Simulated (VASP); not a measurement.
# ZnAu: formation energy of Ni on the Zn site, part 4 of 5

How easily does Ni on the Zn site form in ZnAu? The host is relaxed first, then a supercell is run with and without the defect. The start is a cell from a database of measured crystal structures.

VASP 6.6.1, plane waves and PAW; the level of theory is named at each step.

So far. Step 5 (Reference Zn): The run ended after 21 ionic steps, 0.055 eV below its first step, once forces and stress met EDIFFG = -0.02. Step 5 (Reference Zn): Energy at zero smearing: -3.18526 eV.

## Step 6: Reference Au

This step: PBEsol; plane waves and PAW (Au) (VASP 6.6.1).

System of this step: Au. The structure is cubic, space group Fm-3m (No. 225). Conventional cell: a = 4.080 Å, b = 4.080 Å, c = 4.080 Å, α = 90.00°, β = 90.00°, γ = 90.00°. Nearest to Au lie 12 Au at 2.88 Å.

Au is not exchanged here; its energy serves the host's formation enthalpy.

INCAR

```
SYSTEM = Au
PREC = Normal
ENCUT = 300
EDIFF = 1E-05
NELM = 120
ISMEAR = 1
SIGMA = 0.1
LREAL = Auto
ALGO = Fast
GGA = PS
NBANDS = 11
LASPH = .TRUE.
LORBIT = 11
LWAVE = .FALSE.
LCHARG = .FALSE.
KPAR = 4
IBRION = 2
NSW = 25
ISIF = 3
EDIFFG = -0.02
POTIM = 0.4
```

POSCAR

```
Au
1.0
    0.0000000000      2.0400000000      2.0400000000
    2.0400000000      0.0000000000      2.0400000000
    2.0400000000      2.0400000000      0.0000000000
Au
1
Direct
    0.0000000000      0.0000000000      0.0000000000
```

KPOINTS

```
Automatic mesh
0
Gamma
11 11 11
0 0 0
```

Potentials, in the order of the species: Au (PBE family, release 64).

Command:

```
$ mpirun -np 4 vasp_std
```

The log of the run:

```text
[banner, memory and clock lines left out]
running    4 mpi-ranks, on    1 nodes
 distrk:  each k-point on    1 cores,    4 groups
 distr:  one band on    1 cores,    1 groups

 POSCAR found type information on POSCAR Au
 POSCAR found :  1 types and       1 ions
 [... a notice as in an earlier step ...]

 [... a notice as in an earlier step ...]

 LDA part: xc-table for (Slater+PW92), standard interpolation
 POSCAR, INCAR and KPOINTS ok, starting setup
 FFT: planning ... GRIDC
 FFT: planning ... GRID_SOFT
 FFT: planning ... GRID
 WAVECAR not read
 entering main loop
       N       E                     dE             d eps       ncg     rms          rms(c)
DAV:   1     0.242057595297E+02    0.24206E+02   -0.40921E+03  1536   0.542E+02
DAV:   2    -0.403453267915E+01   -0.28240E+02   -0.26725E+02  1391   0.135E+02
DAV:   3    -0.427253066197E+01   -0.23800E+00   -0.23793E+00  1414   0.119E+01
DAV:   4    -0.427324120519E+01   -0.71054E-03   -0.71053E-03  1355   0.758E-01
DAV:   5    -0.427324621231E+01   -0.50071E-05   -0.50066E-05  1415   0.603E-02    0.964E+00
RMM:   6    -0.396362448831E+01    0.30962E+00   -0.41501E-01  1232   0.568E+00    0.597E+00
RMM:   7    -0.394194564861E+01    0.21679E-01   -0.42569E-02  1232   0.202E+00    0.290E+00
RMM:   8    -0.393899966033E+01    0.29460E-02   -0.33112E-03  1232   0.502E-01    0.339E-01
RMM:   9    -0.393899626458E+01    0.33958E-05   -0.36704E-04  1231   0.158E-01    0.107E-01
RMM:  10    -0.393899829245E+01   -0.20279E-05   -0.59557E-05  1061   0.567E-02
   1 F= -.39389983E+01 E0= -.39391811E+01  d E =-.393900E+01
 curvature:   0.00 expect dE= 0.000E+00 dE for cont linesearch  0.000E+00
 trial: gam= 0.00000 g(F)=  0.709E-63 g(S)=  0.538E-03 ort = 0.000E+00 (trialstep = 0.100E+01)
 search vector abs. value=  0.538E-03
 bond charge predicted
       N       E                     dE             d eps       ncg     rms          rms(c)
DAV:   1    -0.394669567747E+01   -0.76994E-02   -0.14144E-01  1286   0.364E+00    0.517E-01
RMM:   2    -0.393941210472E+01    0.72836E-02   -0.96258E-03  1232   0.841E-01    0.208E-01
RMM:   3    -0.393910171945E+01    0.31039E-03   -0.79131E-04  1232   0.270E-01    0.155E-01
RMM:   4    -0.393911311913E+01   -0.11400E-04   -0.91981E-05  1221   0.785E-02    0.157E-02
RMM:   5    -0.393911259361E+01    0.52552E-06   -0.15868E-05   950   0.312E-02
   2 F= -.39391126E+01 E0= -.39393126E+01  d E =-.114301E-03
 trial-energy change:   -0.000114  1 .order   -0.000047   -0.000538    0.000445
 step:   0.6423(harm=  0.5473)  dis= 0.00000  next Energy=    -3.939189 (dE=-0.191E-03)
 bond charge predicted
       N       E                     dE             d eps       ncg     rms          rms(c)
DAV:   1    -0.394018675344E+01   -0.10736E-02   -0.18100E-02  1358   0.130E+00    0.189E-01
RMM:   2    -0.393924463013E+01    0.94212E-03   -0.12518E-03  1232   0.304E-01    0.769E-02
RMM:   3    -0.393919882477E+01    0.45805E-04   -0.10413E-04  1220   0.979E-02    0.571E-02
RMM:   4    -0.393919579714E+01    0.30276E-05   -0.11343E-05   909   0.278E-02
   3 F= -.39391958E+01 E0= -.39393901E+01  d E =-.197505E-03
 curvature:  -0.26 expect dE=-0.779E-05 dE for cont linesearch -0.779E-05
 trial: gam= 0.00000 g(F)=  0.516E-63 g(S)=  0.298E-04 ort =-0.127E-03 (trialstep = 0.928E+00)
 search vector abs. value=  0.298E-04
 reached required accuracy - stopping structural energy minimisation
```

The job ended after 4.4 s (4 MPI ranks of AMD EPYC 7R43, shared host; peak memory 0.3 GiB; 15 s of CPU time).

From OUTCAR (step 6):

```text
   k-points           NKPTS =     56   k-points in BZ     NKDIM =     56   number of bands    NBANDS=     11

   ENCUT  =  300.0 eV  22.05 Ry    4.70 a.u.   4.07  4.07  4.07*2*pi/ulx,y,z

   NELECT =      11.0000    total number of electrons

 E-fermi :   9.3856

 k-point     1 :       0.0000    0.0000    0.0000
  band No.  band energies     occupation
    ...
      2       4.7095      2.00000
      3       4.7095      2.00000
      4       4.7095      2.00000
      5       6.2616      2.00000
      6       6.2616      2.00000
      7      23.9163      0.00000
      8      27.9558      0.00000
      9      27.9558      0.00000
     10      27.9558      0.00000
     11      32.8543      0.00000

  Total        0.0160405      0.0160405      0.0160405      0.0000000      0.0000000     -0.0000000
  in kB        1.5212865      1.5212865      1.5212865      0.0000000      0.0000000     -0.0000000
  external PRESSURE =       1.5212865 kB  Pullay stress =       0.0000000 kB

 POSITION                                       TOTAL-FORCE (eV/Angst)
 -----------------------------------------------------------------------------------
      0.00000      0.00000      0.00000        -0.000000      0.000000     -0.000000
 -----------------------------------------------------------------------------------
    total drift:                               -0.000000     -0.000000     -0.000000

  FREE ENERGIE OF THE ION-ELECTRON SYSTEM (eV)
  ---------------------------------------------------
  free  energy   TOTEN  =        -3.9391957971 eV

  energy  without entropy=       -3.9397786175  energy(sigma->0) =       -3.93939007

[... 4 parts as in an earlier step ...]

[... 12 further parts left out ...]
```

The steps of the relaxation:

| step | energy less that of the first step (eV) | largest force (eV/Å) | pressure (GPa) | volume (Å³) |
| --- | --- | --- | --- | --- |
| 1 | 0.0000 | 0.0000 | -0.64 | 16.98 |
| 2 | -0.0001 | 0.0000 | 0.54 | 16.85 |
| 3 | -0.0002 | 0.0000 | 0.15 | 16.89 |

| conventional cell, symmetrised | before | after | change |
| --- | --- | --- | --- |
| a (Å) | 4.080 | 4.073 | -0.2 % |
| b (Å) | 4.080 | 4.073 | -0.2 % |
| c (Å) | 4.080 | 4.073 | -0.2 % |
| volume (Å³/atom) | 16.98 | 16.89 | -0.5 % |

Final coordinates:

```
Au
1.0
     0.00000    2.03655    2.03655
     2.03655    0.00000    2.03655
     2.03655    2.03655    0.00000
Au
1
Direct
  0.00000 0.00000 0.00000
```

This step gave:

```yaml
electronic_cycles: 19
electrons: 11
free_energy_toten: -3.939 eV
energy_at_zero_smearing: -3.939 eV
fermi_energy: 9.386 eV
```

The run ended after 3 ionic steps, 0.000 eV below its first step, once forces and stress met EDIFFG = -0.02.

Energy at zero smearing: -3.93939 eV.

## Step 7: The defect cell

This step: PBEsol, spin-polarised, with small moments to start from; plane waves and PAW (Au, Ni, Zn) (VASP 6.6.1).

System of this step: Zn15NiAu16. The cell holds 32 atoms: 16 Au, 1 Ni and 15 Zn. Its edges and angles: a = 8.838 Å, b = 8.838 Å, c = 8.838 Å, α = 60.0°, β = 60.0°, γ = 60.0°. It derives from ZnAu. Nearest the centre at fractional (0.125, 0.125, 0.125): Ni17 at 0.00 Å, Au1 at 2.71 Å, Au3 at 2.71 Å, Au2 at 2.71 Å, Au5 at 2.71 Å, Au4 at 2.71 Å, Au11 at 2.71 Å, Au8 at 2.71 Å.

The host is treated as a metal, since its gap is under 0.3 eV or closed. The run keeps 6 symmetry operations, which cuts the number of k-points but bars distortions that break them. The atoms relax at the host's fixed cell.

INCAR

```
SYSTEM = Zn15NiAu16
PREC = Normal
ENCUT = 300
EDIFF = 1E-05
NELM = 120
ISMEAR = 1
SIGMA = 0.2
LREAL = Auto
ALGO = Fast
GGA = PS
NBANDS = 212
ISPIN = 2
MAGMOM = 0.6 0.6 0.6 0 0 0 0 0 0 0 0 0 0 0 0 0 0.6 0 0 0 0 0 0 0 0 0 0 0 0 0 0 0
LASPH = .TRUE.
LMAXMIX = 4
LORBIT = 11
LWAVE = .FALSE.
LCHARG = .TRUE.
KPAR = 4
IBRION = 2
NSW = 50
ISIF = 2
EDIFFG = -0.03
POTIM = 0.4
MAXMIX = 40
ISYM = 2
```

POSCAR

```
Zn15NiAu16
1.0
    0.0000000000      6.2496527630      6.2496527630
    6.2496527630      0.0000000000      6.2496527630
    6.2496527630      6.2496527630      0.0000000000
Au Ni Zn
16 1 15
Direct
    0.0000000000      0.0000000000      0.0000000000
    0.5000000000      0.0000000000      0.0000000000
    0.0000000000      0.5000000000      0.0000000000
    0.0000000000      0.0000000000      0.5000000000
    0.2500000000      0.2500000000      0.2500000000
    0.5000000000      0.5000000000      0.0000000000
    0.5000000000      0.0000000000      0.5000000000
    0.7500000000      0.2500000000      0.2500000000
    0.0000000000      0.5000000000      0.5000000000
    0.2500000000      0.7500000000      0.2500000000
    0.2500000000      0.2500000000      0.7500000000
    0.5000000000      0.5000000000      0.5000000000
    0.7500000000      0.7500000000      0.2500000000
    0.7500000000      0.2500000000      0.7500000000
    0.2500000000      0.7500000000      0.7500000000
    0.7500000000      0.7500000000      0.7500000000
    0.1250000000      0.1250000000      0.1250000000
    0.6250000000      0.1250000000      0.1250000000
    0.1250000000      0.6250000000      0.1250000000
    0.1250000000      0.1250000000      0.6250000000
    0.3750000000      0.3750000000      0.3750000000
    0.6250000000      0.6250000000      0.1250000000
    0.6250000000      0.1250000000      0.6250000000
    0.8750000000      0.3750000000      0.3750000000
    0.1250000000      0.6250000000      0.6250000000
    0.3750000000      0.8750000000      0.3750000000
    0.3750000000      0.3750000000      0.8750000000
    0.6250000000      0.6250000000      0.6250000000
    0.8750000000      0.8750000000      0.3750000000
    0.8750000000      0.3750000000      0.8750000000
    0.3750000000      0.8750000000      0.8750000000
    0.8750000000      0.8750000000      0.8750000000
```

KPOINTS

```
Automatic mesh
0
Gamma
3 3 3
0 0 0
```

The projector-augmented-wave data sets are Au, Ni and Zn (PBE family, release 64).

Command:

```
$ mpirun -np 4 vasp_std
```

The log of the run:

```text
[banner, memory and clock lines left out]
running    4 mpi-ranks, on    1 nodes
 distrk:  each k-point on    1 cores,    4 groups
 distr:  one band on    1 cores,    1 groups

 POSCAR found type information on POSCAR AuNiZn
 POSCAR found :  3 types and      32 ions
 [... a notice as in an earlier step ...]

 LDA part: xc-table for (Slater+PW92), standard interpolation
 POSCAR, INCAR and KPOINTS ok, starting setup
 FFT: planning ... GRIDC
 FFT: planning ... GRID_SOFT
 FFT: planning ... GRID
 WAVECAR not read
 entering main loop
       N       E                     dE             d eps       ncg     rms          rms(c)
DAV:   1     0.320915989733E+04    0.32092E+04   -0.11336E+05  5088   0.160E+03
DAV:   2     0.375215768742E+03   -0.28339E+04   -0.27107E+04  5088   0.450E+02
DAV:   3    -0.813377650272E+02   -0.45655E+03   -0.42307E+03  5184   0.162E+02
DAV:   4    -0.108581211032E+03   -0.27243E+02   -0.26506E+02  5616   0.439E+01
DAV:   5    -0.109183412162E+03   -0.60220E+00   -0.59821E+00  5600   0.585E+00    0.372E+01
RMM:   6    -0.100652773220E+03    0.85306E+01   -0.30767E+01  5088   0.150E+01    0.283E+01
RMM:   7    -0.110147798925E+03   -0.94950E+01   -0.41645E+01  5286   0.184E+01    0.321E+01
RMM:   8    -0.102653099915E+03    0.74947E+01   -0.81695E+00  5092   0.719E+00    0.149E+01
RMM:   9    -0.996096636982E+02    0.30434E+01   -0.66785E+00  5313   0.339E+00    0.681E+00
RMM:  10    -0.996842308517E+02   -0.74567E-01   -0.55080E-01  5151   0.146E+00    0.425E+00
RMM:  11    -0.995726100532E+02    0.11162E+00   -0.11364E-01  5289   0.673E-01    0.198E+00
RMM:  12    -0.995622736231E+02    0.10336E-01   -0.22015E-02  5366   0.227E-01    0.132E+00
RMM:  13    -0.995543694387E+02    0.79042E-02   -0.12928E-02  5380   0.151E-01    0.201E-01
RMM:  14    -0.995548590539E+02   -0.48962E-03   -0.12701E-03  5352   0.695E-02    0.294E-01
RMM:  15    -0.995545631110E+02    0.29594E-03   -0.11612E-03  4882   0.539E-02    0.116E-01
RMM:  16    -0.995545450719E+02    0.18039E-04   -0.11488E-04  3931   0.187E-02    0.723E-02
RMM:  17    -0.995545733083E+02   -0.28236E-04   -0.34973E-05  3196   0.111E-02    0.879E-02
RMM:  18    -0.995545518231E+02    0.21485E-04   -0.24454E-05  3064   0.898E-03    0.471E-02
RMM:  19    -0.995545485975E+02    0.32256E-05   -0.19256E-05  3063   0.680E-03
   1 F= -.99554549E+02 E0= -.99551426E+02  d E =-.995545E+02  mag=     0.0039
 curvature:   0.00 expect dE= 0.000E+00 dE for cont linesearch  0.000E+00
 trial: gam= 0.00000 g(F)=  0.271E-01 g(S)=  0.000E+00 ort = 0.000E+00 (trialstep = 0.100E+01)
 search vector abs. value=  0.271E-01
 bond charge predicted
       N       E                     dE             d eps       ncg     rms          rms(c)
DAV:   1    -0.995732083709E+02   -0.18657E-01   -0.58827E+00  5424   0.525E+00    0.234E-01
RMM:   2    -0.995767792371E+02   -0.35709E-02   -0.35465E-02  5088   0.648E-01    0.267E-01
RMM:   3    -0.995774964461E+02   -0.71721E-03   -0.84557E-03  5648   0.246E-01    0.144E-01
RMM:   4    -0.995775049191E+02   -0.84730E-05   -0.14643E-03  5428   0.107E-01    0.831E-02
RMM:   5    -0.995775269954E+02   -0.22076E-04   -0.46147E-04  5658   0.548E-02    0.678E-02
RMM:   6    -0.995775148641E+02    0.12131E-04   -0.10892E-04  4039   0.248E-02    0.507E-02
RMM:   7    -0.995775033679E+02    0.11496E-04   -0.28579E-05  3113   0.122E-02    0.704E-03
RMM:   8    -0.995775038625E+02   -0.49455E-06   -0.38447E-06  2843   0.576E-03
   2 F= -.99577504E+02 E0= -.99574332E+02  d E =-.229553E-01  mag=     0.0007
[...]
3 F= -.99596107E+02 E0= -.99592674E+02  d E =-.415587E-01  mag=     0.0001
 curvature:  -1.55 expect dE=-0.442E-02 dE for cont linesearch -0.337E-02
 ZBRENT: interpolating
 opt :   3.1363  next Energy=   -99.599426 (dE=-0.449E-01)
 bond charge predicted
       N       E                     dE             d eps       ncg     rms          rms(c)
DAV:   1    -0.995959982413E+02    0.11133E-03   -0.43892E+00  5212   0.455E+00    0.217E-01
RMM:   2    -0.995984725122E+02   -0.24743E-02   -0.24441E-02  5088   0.570E-01    0.565E-02
RMM:   3    -0.995990631551E+02   -0.59064E-03   -0.57817E-03  5523   0.202E-01    0.195E-02
RMM:   4    -0.995991741240E+02   -0.11097E-03   -0.11237E-03  6370   0.810E-02    0.150E-02
RMM:   5    -0.995991809299E+02   -0.68060E-05   -0.91853E-05  4012   0.220E-02
   4 F= -.99599181E+02 E0= -.99595821E+02  d E =-.446323E-01  mag=    -0.0004
 curvature:  -1.52 expect dE=-0.378E-03 dE for cont linesearch -0.205E-04
 trial: gam=-0.01313 g(F)=  0.248E-03 g(S)=  0.000E+00 ort = 0.604E-03 (trialstep = 0.143E+01)
 search vector abs. value=  0.237E-03
 reached required accuracy - stopping structural energy minimisation
```

Wall time 10 min (4 MPI ranks); peak memory 2.2 GiB.

Parts of OUTCAR (step 7):

```text
   k-points           NKPTS =      6   k-points in BZ     NKDIM =      6   number of bands    NBANDS=    212

   NELECT =     366.0000    total number of electrons

 E-fermi :   7.2604

 spin component 1
 k-point     1 :       0.0000    0.0000    0.0000
  band No.  band energies     occupation
    ...
    177       6.2258      1.00000
    178       6.2258      1.00000
    179       6.2258      1.00000
    180       6.3934      1.00000
    181       6.3934      1.00000
    182       8.3188     -0.00000
    183       8.3188     -0.00000
    184       8.3188     -0.00000
    185       8.7848     -0.00000
    186       9.8906     -0.00000
    ...

 k-point     2 :       0.3333    0.0000    0.0000
  band No.  band energies     occupation
    ...
    177       6.3343      1.00000
    178       6.3680      1.00000
    179       6.3680      1.00000
    180       6.6705      1.00012
    181       6.6705      1.00012
    182       7.4809     -0.03275
    183       7.4809     -0.03275
    184       7.5412     -0.03162
    185       8.0227     -0.00000
    186       8.3494     -0.00000
    ...

  Total       -3.1623156     -3.1623156     -3.1623156      0.0006017     -0.0006017     -0.0006017
  in kB      -10.3781067    -10.3781067    -10.3781067      0.0019745     -0.0019745     -0.0019745
  external PRESSURE =     -10.3781067 kB  Pullay stress =       0.0000000 kB

 POSITION                                       TOTAL-FORCE (eV/Angst)
 -----------------------------------------------------------------------------------
      0.01363      0.01363      0.01363        -0.003910     -0.003910     -0.003910
      0.01363      3.11120      3.11120        -0.003910      0.003910      0.003910
      3.11120      0.01363      3.11120         0.003910     -0.003910      0.003910
      3.11120      3.11120      0.01363         0.003976      0.003976     -0.003976
      3.11120      3.11120      3.11120         0.003910      0.003910      0.003907
      3.12645      3.12645      6.24803        -0.012469     -0.012469      0.012469
      3.12645      6.24803      3.12645        -0.012468      0.012460     -0.012460
      3.11120      6.26328      6.26328         0.003910     -0.003907     -0.003910
      6.24803      3.12645      3.12645         0.012460     -0.012468     -0.012460
      6.26328      3.11120      6.26328        -0.003907      0.003910     -0.003910
      6.26328      6.26328      3.11120        -0.003978     -0.003978      0.003978
      6.24803      6.24803      6.24803         0.012460      0.012460      0.012468
      6.24803      6.24803      9.37610         0.012469      0.012469     -0.012469
      6.24803      9.37610      6.24803         0.012464     -0.012461      0.012461
      9.37610      6.24803      6.24803        -0.012461      0.012464      0.012461
      9.37610      9.37610      9.37610        -0.012461     -0.012461     -0.012464
      1.56241      1.56241      1.56241        -0.000000     -0.000000      0.000000
      1.56241      4.68724      4.68724         0.000001      0.000000     -0.000000
      4.68724      1.56241      4.68724         0.000000      0.000001     -0.000000
      4.68724      4.68724      1.56241         0.000001      0.000001     -0.000001
      4.68724      4.68724      4.68724        -0.000017     -0.000017      0.000017
      4.68724      4.68724      7.81207         0.000000      0.000000     -0.000001
      4.68724      7.81207      4.68724         0.000001      0.000001     -0.000001
      4.65625      7.81207      7.81207        -0.019705      0.000026     -0.000026
[...]
-----------------------------------------------------------------------------------
    total drift:                                0.000004      0.000004     -0.000004

  FREE ENERGIE OF THE ION-ELECTRON SYSTEM (eV)
  ---------------------------------------------------
  free  energy   TOTEN  =       -99.5991809299 eV

  energy  without entropy=      -99.5891013783  energy(sigma->0) =      -99.59582108

 magnetization (x)
# of ion       s       p       d       tot
------------------------------------------
    1       -0.000  -0.000  -0.000  -0.000
    2       -0.000  -0.000  -0.000  -0.000
    3       -0.000  -0.000  -0.000  -0.000
    4       -0.000  -0.000  -0.000  -0.000
    5       -0.000  -0.000  -0.000  -0.000
    6       -0.000   0.000  -0.000  -0.000
    7       -0.000   0.000  -0.000  -0.000
    8       -0.000  -0.000  -0.000  -0.000
    9       -0.000   0.000  -0.000  -0.000
   10       -0.000  -0.000  -0.000  -0.000
   11       -0.000  -0.000  -0.000  -0.000
   12       -0.000   0.000  -0.000  -0.000
   13       -0.000   0.000  -0.000  -0.000
   14       -0.000   0.000  -0.000  -0.000
   15       -0.000   0.000  -0.000  -0.000
   16       -0.000   0.000  -0.000  -0.000
   17       -0.000  -0.000  -0.001  -0.001
   18       -0.000  -0.000  -0.000  -0.000
   19       -0.000  -0.000  -0.000  -0.000
   20       -0.000  -0.000  -0.000  -0.000
   21        0.000   0.000  -0.000  -0.000
   22       -0.000  -0.000  -0.000  -0.000
   23       -0.000  -0.000  -0.000  -0.000
[...]
--------------------------------------------------
tot         -0.000  -0.000  -0.001  -0.001

[... 6 parts as in an earlier step ...]

[... 16 further parts left out ...]
```

The moments of the start collapse, so the state is non-magnetic; other starts or orders were not tried. The run keeps the 6 symmetry operations of its start, so it cannot find a distortion of lower symmetry.

(Part 4 of 5 ends here.)

[Lines on the potential files, build, host, timing and source positions are cut from VASP's logs without a mark.]

[Logs are printed without paths, hosts, clocks, repeated set-up lines and the standing remarks that a program may print on its own settings, such as how far it seeks lower states.]

[Hosts, paths, dates, database ids (printed as entryN), source tags and the programs' standing remarks are cut or masked in the printed files.]

[In band tables of VASP the shares of atoms and orbitals are scaled to a sum of 1 inside the atoms' spheres.]

[Runs that stopped without an error message from VASP are left out.]
